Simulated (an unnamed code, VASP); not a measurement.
Given: the input of a run of the unnamed code on SbW2.

Contents of input.yaml:

```yaml
crystal:
  lattice:
    - [0.0, 3.13301, 3.13301]
    - [3.13301, 0.0, 3.13301]
    - [3.13301, 3.13301, 0.0]
  atoms:
    - { symbol: Sb, position: [0.5, 0.5, 0.5] }
    - { symbol: W, position: [0.25, 0.25, 0.25] }
    - { symbol: W, position: [0.75, 0.75, 0.75] }
hamiltonian:
  xc: revpbe
  pseudopotentials: { kind: paw }
kpoints:
  mp_grid: { grid: [7, 7, 7] }
scf:
  occupations: { method: fermi_dirac, width: 0.05 }
output:
  forces: true
  stress: true
  eigenvalues: true
relax:
  f_tol: 0.01
  max_steps: 40
  cell: { stress_tol: 0.05 }
```

Potentials or basis: unnamed-code PAW.

Run with:

```console
$ dft run input.yaml --threads 2 --pin off --max-ram 5632MiB --backend cpu --events-out ev --progress --plain --runs-dir out
```

Translate it to VASP 6.6.1. Potentials there: VASP PAW PBE potentials, release 64 (Sb, W_sv).

As run (the cutoff follows the program's own potentials):

INCAR

```
SYSTEM = SbW2
  PREC = Accurate
  ENCUT = 600
  EDIFF = 1E-6
  ISMEAR = -1
  SIGMA = 0.05
  LREAL = .False.
  LASPH = .True.
  NELM = 100
  ALGO = Fast
  ISIF = 3
  LWAVE = .False.
  LCHARG = .False.
  GGA = RE
  IBRION = 2
  NSW = 60
  EDIFFG = -0.02
```

KPOINTS

```
regular mesh
0
Gamma
  7 7 7
  0 0 0
```

File POSCAR:

```
SbW2
1.0
    0.0000000000      3.1330100000      3.1330100000
    3.1330100000      0.0000000000      3.1330100000
    3.1330100000      3.1330100000      0.0000000000
Sb W
1 2
Direct
    0.5000000000      0.5000000000      0.5000000000
    0.2500000000      0.2500000000      0.2500000000
    0.7500000000      0.7500000000      0.7500000000
```

Potentials or basis: VASP PAW PBE potentials, release 64 (Sb, W_sv).

Command:

```console
$ cat potpaw_PBE.64/Sb/POTCAR potpaw_PBE.64/W_sv/POTCAR > POTCAR
$ mpirun -np 1 vasp_std > vasp.out
```

Both were run:

|  | VASP | unnamed code | unnamed code less VASP |
| --- | --- | --- | --- |
| gap on the k mesh at the Fermi level, each at its own relaxed structure (eV) | none | none | - |
| relaxed volume (Å³/atom) | 20.74 | 20.73 | -0.017 |
| relaxed cell length with the largest relative difference (Å) | 4.448 | 4.447 | -0.0012 |
| energy change over the relaxation (meV/atom) | -1 | -1 | +0.2 |

A gap of «none» marks a metal or a gap that the smearing closes. The two sets of potentials don't hold the same shells in valence.

Caveats: the bands computed are all filled at some k points, so no gap is given (VASP); the PAW data sets were made with another functional, which shifts forces and pressure a little (VASP); the plane-wave basis is chosen anew once the cell has moved, so the energies of steps on either side of that aren't comparable (unnamed code); the PAW data sets come from PBE, with cores solved anew for the run's functional, which leaves a small shift of forces and pressure (unnamed code). The runs have no spin-orbit coupling, so splittings on Sb, W are missing.

Run times:

- unnamed code: 4.9 s of wall time on 2 threads of an Arm Neoverse V2, started by `dft run input.yaml --threads 2 --pin off --max-ram 5632MiB --backend cpu --events-out ev --progress --plain --runs-dir out`.

Each run was timed once on a host shared with other jobs, which can slow it. The unnamed code's time covers its whole relaxation, of 5 steps. The unnamed code was a development build. These times show the scale of the cost.

A closer look at the VASP input:

There is a warning in the output of the VASP run above:

```
Your highest band is occupied at some k-points! Unless you are
performing a calculation for an insulator or semiconductor, without
unoccupied bands, you have included TOO FEW BANDS!! Please increase
the parameter NBANDS in file INCAR to ensure that the highest band
is unoccupied at all k-points. It is always recommended to include
a few unoccupied bands to accelerate the convergence of
molecular-dynamics runs (even for insulators or semiconductors),
since the presence of unoccupied bands improves wavefunction
prediction and helps to suppress 'band-crossings'.
```

With 20 bands the highest one wasn't always empty. A run without an empty band can't tell whether further states should be occupied, and if they should, its results are off.

So the calculation was run again with this line in the INCAR, all else as before:

```
NBANDS = 28
```

The warning no longer appears.

|  | first run | second run |
| --- | --- | --- |
| relaxed volume per atom (Å³) | 20.74 | 20.74 |
| relaxed length of the first cell vector (Å) | 4.448 | 4.448 |

Here the values hardly move, which could only be known by checking.

Both runs used VASP 6.6.1, the later one in a build with local bug fixes that don't change this comparison.
